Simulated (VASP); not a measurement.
# GaAs (F-43m) in VASP: G0W0 quasiparticle levels with PBEsol

Aim: the G0W0 quasiparticle levels of GaAs with PBEsol.

All numbers are computed with VASP 6.6.1; they aren't measurements. Logs are shortened: lines on timing, memory, paths and dates and some standing lists are left out, and cuts for length are marked.

**1. The cell of the first run**

It takes space group F-43m (No. 216, cubic). Conventional cell: a = 5.602 Å, b = 5.602 Å, c = 5.602 Å, α = 90.00°, β = 90.00°, γ = 90.00°. Within 3.2 Å of Ga (site symmetry -43m) lie 4 As at 2.43 Å. As (site symmetry -43m) has 4 Ga at 2.43 Å within 3.2 Å.

**2. G0W0 quasiparticle levels, PBEsol**

File POSCAR:

```
GaAs
1.0
    0.0000000000      2.8012231264      2.8012231264
    2.8012231264      0.0000000000      2.8012231264
    2.8012231264      2.8012231264      0.0000000000
Ga As
1 1
Direct
    0.0000000000      0.0000000000      0.0000000000
    0.2500000000      0.2500000000      0.2500000000
```

File INCAR.step1:

```
SYSTEM = GaAs
  PREC = Accurate
  ENCUT = 500
  EDIFF = 1E-8
  ISMEAR = 0
  SIGMA = 0.01
  LREAL = .FALSE.
  LASPH = .TRUE.
  NELM = 100
  ALGO = Normal
  LWAVE = .TRUE.
  LCHARG = .FALSE.
  GGA = PS
```

File INCAR.step2:

```
SYSTEM = GaAs
  PREC = Accurate
  ENCUT = 500
  EDIFF = 1E-8
  ISMEAR = 0
  SIGMA = 0.01
  LREAL = .FALSE.
  LASPH = .TRUE.
  NELM = 1
  ALGO = Exact
  LWAVE = .TRUE.
  LCHARG = .FALSE.
  GGA = PS
  NBANDS = 108
  LOPTICS = .TRUE.
  ISTART = 1
```

File INCAR.step3:

```
SYSTEM = GaAs
  PREC = Accurate
  ENCUT = 500
  EDIFF = 1E-8
  ISMEAR = 0
  SIGMA = 0.01
  LREAL = .FALSE.
  LASPH = .TRUE.
  ALGO = EVGW0
  LWAVE = .FALSE.
  LCHARG = .FALSE.
  GGA = PS
  NELMGW = 1
  NBANDS = 108
  ENCUTGW = 100.0
  NOMEGA = 48
  PRECFOCK = Fast
  ISTART = 1
  NBANDSGW = 17
```

File KPOINTS:

```
regular mesh
0
G
  4 4 4
  0 0 0
```

Potentials or basis: VASP PAW PBE potentials, release 64 (Ga_d_GW, As_GW).

On the command line:

```console
$ cat potpaw_PBE.64/Ga_d_GW/POTCAR potpaw_PBE.64/As_GW/POTCAR > POTCAR
$ cp INCAR.step1 INCAR
$ mpirun -np 1 vasp_std > vasp.out
$ cp INCAR.step2 INCAR
$ mpirun -np 1 vasp_std > vasp.out
$ cp INCAR.step3 INCAR
$ mpirun -np 1 vasp_std > vasp.out
```

OUTCAR:

```text
SYSTEM = GaAs
   PREC = Accurate
   ENCUT = 500
   EDIFF = 1E-8
   ISMEAR = 0
   LREAL = .FALSE.
   LASPH = .TRUE.
   GGA = PS
   NELMGW = 1
   ENCUTGW = 100.0
   PRECFOCK = Fast
   ISTART = 1

 ion  position               nearest neighbor table
   1  0.000  0.000  0.000-   2 2.43   2 2.43   2 2.43   2 2.43
   2  0.250  0.250  0.250-   1 2.43   1 2.43   1 2.43   1 2.43

  LATTYP: Found a face centered cubic cell.
 ALAT       =     5.6024462528

  Lattice vectors:

 A1 = (   0.0000000000,   2.8012231264,   2.8012231264)
 A2 = (   2.8012231264,   0.0000000000,   2.8012231264)
 A3 = (   2.8012231264,   2.8012231264,   0.0000000000)

Analysis of symmetry for initial positions (statically):
=====================================================================
 Subroutine PRICEL returns:
 Original cell was already a primitive cell.

 Routine SETGRP: Setting up the symmetry group for a
 face centered cubic supercell.

 Subroutine GETGRP returns: Found 24 space group operations
 (whereof 24 operations were pure point group operations)
 out of a pool of 48 trial point group operations.

The static configuration has the point symmetry T_d .

Analysis of symmetry for dynamics (positions and initial velocities):
=====================================================================
 Subroutine PRICEL returns:
 Original cell was already a primitive cell.

 Routine SETGRP: Setting up the symmetry group for a
 face centered cubic supercell.

 Subroutine GETGRP returns: Found 24 space group operations
 (whereof 24 operations were pure point group operations)
 out of a pool of 48 trial point group operations.

The dynamic configuration has the point symmetry T_d .

 Subroutine INISYM returns: Found 24 space group operations
 (whereof 24 operations are pure point group operations),
 and found     1 'primitive' translations

----------------------------------------------------------------------------------------

                                     Primitive cell

  volume of cell :      43.9616

  direct lattice vectors                    reciprocal lattice vectors
     0.000000000  2.801223126  2.801223126    -0.178493457  0.178493457  0.178493457
     2.801223126  0.000000000  2.801223126     0.178493457 -0.178493457  0.178493457
     2.801223126  2.801223126  0.000000000     0.178493457  0.178493457 -0.178493457

  length of vectors
     3.961527737  3.961527737  3.961527737     0.309159737  0.309159737  0.309159737

  position of ions in fractional coordinates (direct lattice)
     0.000000000  0.000000000  0.000000000
     0.250000000  0.250000000  0.250000000

  ion indices of the primitive-cell ions
   primitive index   ion index
                 1           1
                 2           2

----------------------------------------------------------------------------------------

 KPOINTS: regular mesh

Automatic generation of k-mesh.
 Grid dimensions read from file:
 generate k-points for:    4    4    4

 Generating k-lattice:

  Cartesian coordinates                     Fractional coordinates (reciprocal lattice)
    -0.044623364  0.044623364  0.044623364     0.250000000  0.000000000  0.000000000
     0.044623364 -0.044623364  0.044623364     0.000000000  0.250000000  0.000000000
     0.044623364  0.044623364 -0.044623364     0.000000000  0.000000000  0.250000000

  Length of vectors
     0.077289934  0.077289934  0.077289934

  Shift w.r.t. Gamma in fractional coordinates (k-lattice)
     0.000000000  0.000000000  0.000000000

 Subroutine IBZKPT returns following result:
 ===========================================

 Found      8 irreducible k-points:

 Following reciprocal coordinates:
            Coordinates               Weight
  0.000000  0.000000  0.000000      1.000000
  0.250000  0.000000  0.000000      8.000000
  0.500000  0.000000  0.000000      4.000000
  0.250000  0.250000  0.000000      6.000000
  0.500000  0.250000  0.000000     24.000000
 -0.250000  0.250000  0.000000     12.000000
  0.500000  0.500000  0.000000      3.000000
 -0.250000  0.500000  0.250000      6.000000
   k-points           NKPTS =      8   k-points in BZ     NKDIM =     64   number of bands    NBANDS=    108
   number of dos      NEDOS =    301   number of ions     NIONS =      2
   total plane-waves  NPLWV =  27000
   dimension x,y,z NGX =    30 NGY =   30 NGZ =   30
   dimension x,y,z NGXF=    60 NGYF=   60 NGZF=   60
   ions per type =               1   1
   NGX,Y,Z   is equivalent  to a cutoff of  12.59, 12.59, 12.59 a.u.
   NGXF,Y,Z  is equivalent  to a cutoff of  25.18, 25.18, 25.18 a.u.
 SYSTEM =  GaAs
   PREC   = accura    normal or accurate (medium, high low for compatibility)
   ISTART =      1    job   : 0-new  1-cont  2-samecut
   ICHARG =      0    charge: 1-file 2-atom 10-const
   ISPIN  =      1    spin polarized calculation?
   LNONCOLLINEAR =      F non collinear calculations
   LSORBIT =      F    spin-orbit coupling
   LASPH  =      T    aspherical Exc in radial PAW
   ENCUT  =  500.0 eV  36.75 Ry    6.06 a.u.   7.22  7.22  7.22*2*pi/ulx,y,z
   NELM   =     60;   NELMIN=  2; NELMDL=  0     # of ELM steps
   EDIFF  = 0.1E-07   stopping-criterion for ELM
   LREAL  =      F    real-space projection
   EDIFFG = 0.1E-06   stopping-criterion for IOM
   NSW    =      0    number of steps for IOM
   IBRION =     -1    ionic relax: 0-MD 1-quasi-New 2-CG
   NFREE  =      0    steps in history (QN), initial steepest desc. (CG)
   ISIF   =      0    stress and relaxation
   ISYM   =      3    0-nonsym 1-usesym 2-fastsym
   POTIM  = 0.5000    time-step for ionic-motion
   TEBEG  =    0.0;   TEEND  =   0.0 temperature during run
   PSTRESS=    0.0 pullay stress
   NELECT =      18.0000    total number of electrons
   NUPDOWN=      -1.0000    fix difference up-down
   EMIN   =  10.00;   EMAX   =-10.00  energy-range for DOS
   EFERMI =   0.00;   METHOD = LEGACY
   ISMEAR =     0;   SIGMA  =   0.01  broadening in eV -4-tet -1-fermi 0-gaus
   EFERMI_NEDOS =   21; number of points for ismear=-14 and -15
   IALGO  =     38    algorithm
   IMIX   =      4    mixing-type and parameters
     AMIX     =   0.40;   BMIX     =  1.00
     AMIX_MAG =   1.60;   BMIX_MAG =  1.00
  volume/ion in A,a.u.               =      21.98       148.33
  Fermi-wavevector in a.u.,A,eV,Ry     =   1.215648  2.297242 20.106702  1.477801
  Thomas-Fermi vector in A             =   2.351028
   LORBIT       =      0    0 simple, 1 ext, 2 COOP (PROOUT), +10 PAW based schemes
   GGA     = PS    functional components
   LHFCALC =     T    Hartree Fock is set to
   PRECFOCK=fast      Normal, Fast or Accurate (Low or Medium for compatibility)
   ENCUT4O =  -1.0   cutoff for four orbital integrals eV
   NKREDX  =     1    reduce k-point grid by
   NKREDY  =     1    reduce k-point grid by
   NKREDZ  =     1    reduce k-point grid by
   AEXX    =    1.0000 exact exchange contribution
   HFSCREEN=    0.0000 screening length (either q_TF or 0.3 A-1)
   HFSCREENC=   0.0000 screening length for correlation (either q_TF or 0.3 A-1)
   ENCUTFOCK=  -1.0 apply spherical cutoff to Coloumb kernel
   IVDW    =     0    specifies the selected vdW correction
   LEPSILON=     F    determine dielectric tensor
   LRPA    =     F    only Hartree local field effects (RPA)
   LRPAFORCE           =     F    calculate RPA forces
   ENCUTGW             = 100.0    cutoff for response function in eV
   ENCUTGWSOFT         =  80.0    soft cutoff for Coulomb kernel in GW response function in eV
   ENCUTLF             =  -1.0    cutoff for local field effects
   NELMGW              =     1    number of iterations in solving QP/BSE equation
   NELMHF              =     1    number of iterations in the inner HF iteration
   NKREDLFX            =     1    NKREDLFY  =   1   NKREDLFZ  =   1
 non-spin polarized calculation
 Gauss-broadening in eV      SIGMA  =   0.01
  energy-cutoff  :      500.00
  volume of cell :       43.96
 maximum number of plane-waves:      1139
 NGX is ok and might be reduce to    30
  NGX = 16; NGY = 16; NGZ = 16
   NGX = 15   NGY = 15   NGZ = 15
 maximum number of plane-waves:       113
 NGX is ok and might be reduce to    14

 QP shifts <psi_nk| G(iteration)W_0 |psi_nk>: iteration 1
 for sc-GW calculations column KS-energies equals QP-energies in previous step
 and V_xc(KS)=  KS-energies - (<T + V_ion + V_H > + <T+V_H+V_ion>^1  + <V_x>^1)

 k-point   1 :       0.0000    0.0000    0.0000
  band No.  KS-energies  QP-energies   sigma(KS)   V_xc(KS)     V^pw_x(r,r')   Z            occupation Imag(sigma)

      1     -10.8609     -13.4710     -25.5088     -21.6672     -34.9950       0.6794       2.0000       0.2865
      2     -10.8609     -13.4710     -25.5088     -21.6672     -34.9950       0.6794       2.0000       0.2865
      3     -10.8609     -13.4710     -25.5088     -21.6672     -34.9950       0.6794       2.0000       0.2865
      4     -10.7755     -13.4118     -25.6493     -21.7755     -35.1157       0.6805       2.0000       0.2550
      5     -10.7755     -13.4118     -25.6493     -21.7755     -35.1157       0.6805       2.0000       0.2550
      6      -8.9320      -9.2364     -11.7564     -11.2834     -18.1756       0.6435       2.0000       0.9989
[... 9 lines left out ...]
     16      14.1543      14.2172      -9.9672     -10.0508      -4.5827       0.7535       0.0000      -0.3127
     17      15.4715      15.5127      -8.0092      -8.0638      -2.2711       0.7553       0.0000      -0.4293

 k-point   2 :       0.2500    0.0000    0.0000
  band No.  KS-energies  QP-energies   sigma(KS)   V_xc(KS)     V^pw_x(r,r')   Z            occupation Imag(sigma)

      1     -10.9090     -13.4509     -25.1556     -21.4061     -34.5952       0.6779       2.0000       0.3051
      2     -10.8484     -13.4619     -25.5355     -21.6907     -35.0242       0.6797       2.0000       0.2847
      3     -10.8484     -13.4619     -25.5355     -21.6907     -35.0242       0.6797       2.0000       0.2847
      4     -10.7749     -13.4148     -25.6481     -21.7761     -35.1178       0.6818       2.0000       0.2549
      5     -10.7749     -13.4148     -25.6481     -21.7761     -35.1178       0.6818       2.0000       0.2549
      6      -8.2056      -8.5631     -12.2188     -11.6837     -18.4419       0.6681       2.0000       0.9469
[... 9 lines left out ...]
     16      12.9926      13.0270      -9.2884      -9.3338      -4.0414       0.7583       0.0000      -0.2796
     17      15.9422      16.1406      -8.9004      -9.1634      -2.9501       0.7544       0.0000      -0.5130

 k-point   3 :       0.5000    0.0000    0.0000
  band No.  KS-energies  QP-energies   sigma(KS)   V_xc(KS)     V^pw_x(r,r')   Z            occupation Imag(sigma)

      1     -10.9492     -13.4492     -24.9512     -21.2561     -34.3661       0.6766       2.0000       0.3158
      2     -10.8394     -13.4545     -25.5493     -21.7023     -35.0361       0.6798       2.0000       0.2829
      3     -10.8394     -13.4545     -25.5493     -21.7023     -35.0361       0.6798       2.0000       0.2829
      4     -10.7708     -13.4113     -25.6594     -21.7892     -35.1370       0.6823       2.0000       0.2564
      5     -10.7708     -13.4113     -25.6594     -21.7892     -35.1370       0.6823       2.0000       0.2564
      6      -7.0615      -7.4351     -12.8673     -12.3171     -18.7385       0.6789       2.0000       0.8245
[... 9 lines left out ...]
     16      15.9433      16.1224      -9.6116      -9.8512      -3.5755       0.7475       0.0000      -0.5266
     17      16.6764      17.1158     -10.1114     -10.7037      -3.7718       0.7419       0.0000      -0.6529

 k-point   4 :       0.2500    0.2500    0.0000
  band No.  KS-energies  QP-energies   sigma(KS)   V_xc(KS)     V^pw_x(r,r')   Z            occupation Imag(sigma)

      1     -10.9312     -13.4590     -25.0986     -21.3661     -34.5359       0.6772       2.0000       0.3082
      2     -10.8342     -13.4563     -25.5731     -21.7207     -35.0657       0.6806       2.0000       0.2830
      3     -10.8342     -13.4563     -25.5731     -21.7207     -35.0657       0.6806       2.0000       0.2830
      4     -10.7885     -13.4108     -25.5987     -21.7351     -35.0598       0.6787       2.0000       0.2569
      5     -10.7683     -13.4095     -25.6611     -21.7896     -35.1356       0.6822       2.0000       0.2546
      6      -7.9604      -8.3144     -12.2705     -11.7419     -18.4119       0.6697       2.0000       0.9291
[... 37 lines left out ...]
      2     -10.8354     -13.4557     -25.5623     -21.7090     -35.0480       0.6800       2.0000       0.2800
      3     -10.8329     -13.4530     -25.5723     -21.7238     -35.0669       0.6808       2.0000       0.2837
      4     -10.7774     -13.4094     -25.6368     -21.7681     -35.1066       0.6803       2.0000       0.2550
      5     -10.7751     -13.4103     -25.6434     -21.7735     -35.1160       0.6809       2.0000       0.2557
      6      -7.2042      -7.5674     -12.6523     -12.1164     -18.5598       0.6778       2.0000       0.8431
[... 9 lines left out ...]
     16      16.7694      16.9881      -9.2637      -9.5556      -3.1888       0.7491       0.0000      -0.5764
     17      17.3097      17.4132      -8.5203      -8.6578      -2.6425       0.7531       0.0000      -0.5412

 k-point   7 :       0.5000    0.5000    0.0000
  band No.  KS-energies  QP-energies   sigma(KS)   V_xc(KS)     V^pw_x(r,r')   Z            occupation Imag(sigma)

      1     -10.9823     -13.4718     -24.9247     -21.2404     -34.3455       0.6757       2.0000       0.3175
      2     -10.8057     -13.4348     -25.6074     -21.7497     -35.0935       0.6815       2.0000       0.2736
      3     -10.8057     -13.4348     -25.6074     -21.7497     -35.0935       0.6815       2.0000       0.2736
      4     -10.8057     -13.4348     -25.6074     -21.7497     -35.0935       0.6815       2.0000       0.2736
      5     -10.7609     -13.4036     -25.6706     -21.8037     -35.1530       0.6834       2.0000       0.2541
      6      -6.2756      -6.6024     -12.9803     -12.5082     -18.5873       0.6922       2.0000       0.7538
[... 9 lines left out ...]
     16      17.4201      17.4923     -10.0366     -10.1329      -4.1184       0.7501       0.0000      -0.5797
     17      17.4809      17.9228      -9.9854     -10.5839      -3.6452       0.7382       0.0000      -0.6676

 k-point   8 :      -0.2500    0.5000    0.2500
  band No.  KS-energies  QP-energies   sigma(KS)   V_xc(KS)     V^pw_x(r,r')   Z            occupation Imag(sigma)

      1     -10.9684     -13.4523     -24.9292     -21.2502     -34.3543       0.6752       2.0000       0.3189
      2     -10.8267     -13.4569     -25.5936     -21.7359     -35.0850       0.6818       2.0000       0.2787
      3     -10.8122     -13.4371     -25.5987     -21.7456     -35.0920       0.6812       2.0000       0.2785
      4     -10.7874     -13.4195     -25.6213     -21.7554     -35.0912       0.6809       2.0000       0.2578
      5     -10.7711     -13.4044     -25.6446     -21.7794     -35.1201       0.6813       2.0000       0.2547
      6      -6.2084      -6.5419     -13.1207     -12.6396     -18.7331       0.6931       2.0000       0.7391
[... 9 lines left out ...]
     16      17.3849      17.5781      -9.5424      -9.8003      -3.4339       0.7491       0.0000      -0.6453
     17      17.8227      18.0490      -9.9335     -10.2380      -3.6099       0.7431       0.0000      -0.6457
```

It took 2.3 min on 1 thread of Intel Xeon Platinum 8375C at 2.90GHz (Ice Lake), shared host; peak memory 0.38 GiB.

What came out:

```
Quasiparticle gap                                   : 1.62 eV
Least direct quasiparticle gap                      : 1.62 eV
Band gap of the starting levels on the mesh         : 0.64 eV
Least direct gap of the starting levels on the mesh : 0.64 eV
```

Caveat: the k points lie up to 0.49 Å⁻¹ apart; screening cutoff and mesh are small and nothing is extrapolated, so the quasiparticle values aren't converged.

A second look at the settings:

There is a warning in the output of the VASP run above:

```
Automatic setting of frequency mesh for GW failed. Frequency mesh
properly not suitable for determining QP energies. Consider
increasing number of kpoints.
```

The frequency grid, with NOMEGA = 48 and OMEGAMAX left to VASP, is too coarse for a Kohn–Sham gap of 0.64 eV. The warning speaks of k-points, but it appears when OMEGAMAX/NOMEGA is more than about half the Kohn–Sham gap, and a denser frequency grid ends it on the same k mesh.

The run was repeated with these lines in the INCAR, all else as before:

```
NOMEGA = 112
OMEGAMAX = 30
```

The warning no longer appears. A third run, with NOMEGA = 208, tests whether that is enough.

|  | first run | second run | third run |
| --- | --- | --- | --- |
| quasiparticle gap (eV) | 1.62 | 1.62 | 1.59 |

Here the coarse grid did little harm: the three gaps lie within 0.03 eV. That could only be known by checking. The k mesh, the bands and the response cutoff are unchanged, so this says nothing about their convergence.

All runs used VASP 6.6.1, the later ones in a build with local bug fixes that don't change this comparison. The second took 87 s on one core of an Intel Xeon 6975P-C, on a shared host.
